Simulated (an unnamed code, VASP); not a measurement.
## One calculation of Al, two programs

The input INCAR:

```
PREC = Accurate
ENCUT = 600
EDIFF = 1E-6
ISMEAR = 0
SIGMA = 0.1
LREAL = F
LASPH = T
NELM = 100
ALGO = Normal
ISIF = 3
LWAVE = F
LCHARG = F
GGA = PS
IBRION = 2
NSW = 65
EDIFFG = -0.01
```

KPOINTS

```
regular mesh
0
Gamma
  18 18 2
```

Contents of POSCAR:

```
Al
1.0
    2.8507880184      0.0000000000      0.0000000000
   -1.4253940092      2.4688548448      0.0000000000
    0.0000000000      0.0000000000     25.4996831956
Al
11
Direct
    0.0000000000      0.0000000000      0.0000000000
    0.3333333333      0.6666666667      0.0909090909
    0.0000000000      0.0000000000      0.1818181818
    0.3333333333      0.6666666667      0.2727272727
    0.6666666667      0.3333333333      0.3636363636
    0.0000000000      0.0000000000      0.4545454545
    0.6666666667      0.3333333333      0.5454545455
    0.0000000000      0.0000000000      0.6363636364
    0.6666666667      0.3333333333      0.7272727273
    0.0000000000      0.0000000000      0.8181818182
    0.3333333333      0.6666666667      0.9090909091
```

Input for the unnamed code:

```yaml
crystal:
  lattice:
    - [2.8507880184, 0.0, 0.0]
    - [-1.4253940092, 2.4688548448, 0.0]
    - [0.0, 0.0, 25.4996831956]
  atoms:
    - { symbol: Al, position: [0.0, 0.0, 0.0] }
    - { symbol: Al, position: [0.3333333333, 0.6666666667, 0.0909090909] }
    - { symbol: Al, position: [0.0, 0.0, 0.1818181818] }
    - { symbol: Al, position: [0.3333333333, 0.6666666667, 0.2727272727] }
    - { symbol: Al, position: [0.6666666667, 0.3333333333, 0.3636363636] }
    - { symbol: Al, position: [0.0, 0.0, 0.4545454545] }
    - { symbol: Al, position: [0.6666666667, 0.3333333333, 0.5454545455] }
    - { symbol: Al, position: [0.0, 0.0, 0.6363636364] }
    - { symbol: Al, position: [0.6666666667, 0.3333333333, 0.7272727273] }
    - { symbol: Al, position: [0.0, 0.0, 0.8181818182] }
    - { symbol: Al, position: [0.3333333333, 0.6666666667, 0.9090909091] }
basis:
  ecutwfc: 420
kpoints:
  mp_grid: { grid: [18, 18, 2] }
hamiltonian:
  xc: pbesol
scf:
  occupations: { method: gaussian, width: 0.1 }
output:
  forces: true
  stress: true
  eigenvalues: true
  populations: true
  write_density: true
  write_potential: true
  elf: true
  volumetric_format: npy
relax:
  adjacent_minimum: "off"
  f_tol: 0.01
  max_steps: 45
  cell: { stress_tol: 0.05 }
```

Alike in both runs: task relaxation of cell and atoms; functional PBEsol; k mesh 18 × 18 × 2; occupations gaussian, width 0.1 eV; no spin polarisation.

```csv
,VASP,unnamed code
version,VASP 6.6.1,unnamed code
potentials or method,"VASP PAW PBE potentials, release 64 (Al), cutoff 600 eV","scalar-relativistic, plane waves, PAW"
valence electrons in the cell,33,33
```

```csv
,VASP,unnamed code,unnamed code less VASP
"gap on the k mesh at the Fermi level, each at its own relaxed structure (eV)",none,none,-
relaxed volume (Å³/atom),16.29,16.28,-0.004
relaxed cell length with the largest relative difference (Å),2.832,2.832,-0.0004
```

VASP's potentials were made for PBE, not for PBEsol. A gap of «none» marks a metal or a gap that the smearing closes.

Noted on VASP's run: too few bands were computed for a metal, which may touch its energy and stress.

Time and hardware:

- unnamed code: 69 s of wall time on 1 thread of an Intel Xeon 6975P-C (Granite Rapids), started by `dft run input.yaml --threads 1 --pin off --max-ram 2560MiB --backend cpu --events-out ev --progress --plain --runs-dir out`.

Each run was timed once on a shared host, so it is rough. The unnamed code's time covers its whole relaxation, of 6 steps. The unnamed code was a development build.

Checking the settings:

The output of the VASP run above holds a warning:

```
Your highest band is occupied at some k-points! Unless you are
performing a calculation for an insulator or semiconductor, without
unoccupied bands, you have included TOO FEW BANDS!! Please increase
the parameter NBANDS in file INCAR to ensure that the highest band
is unoccupied at all k-points. It is always recommended to include
a few unoccupied bands to accelerate the convergence of
molecular-dynamics runs (even for insulators or semiconductors),
since the presence of unoccupied bands improves wavefunction
prediction and helps to suppress 'band-crossings'.
```

With 22 bands the highest one wasn't always empty. A run without an empty band can't tell whether further states should be occupied, and if they should, its results are off.

So the calculation was run again with this line in the INCAR, and nothing else changed:

```
NBANDS = 31
```

The warning no longer appears.

|  | first run | second run |
| --- | --- | --- |
| relaxed volume per atom (Å³) | 16.29 | 16.29 |
| relaxed length of the first cell vector (Å) | 2.832 | 2.833 |

Here the values hardly move, which could only be known by checking.

Both runs used VASP 6.6.1, the later one in a build with local bug fixes.
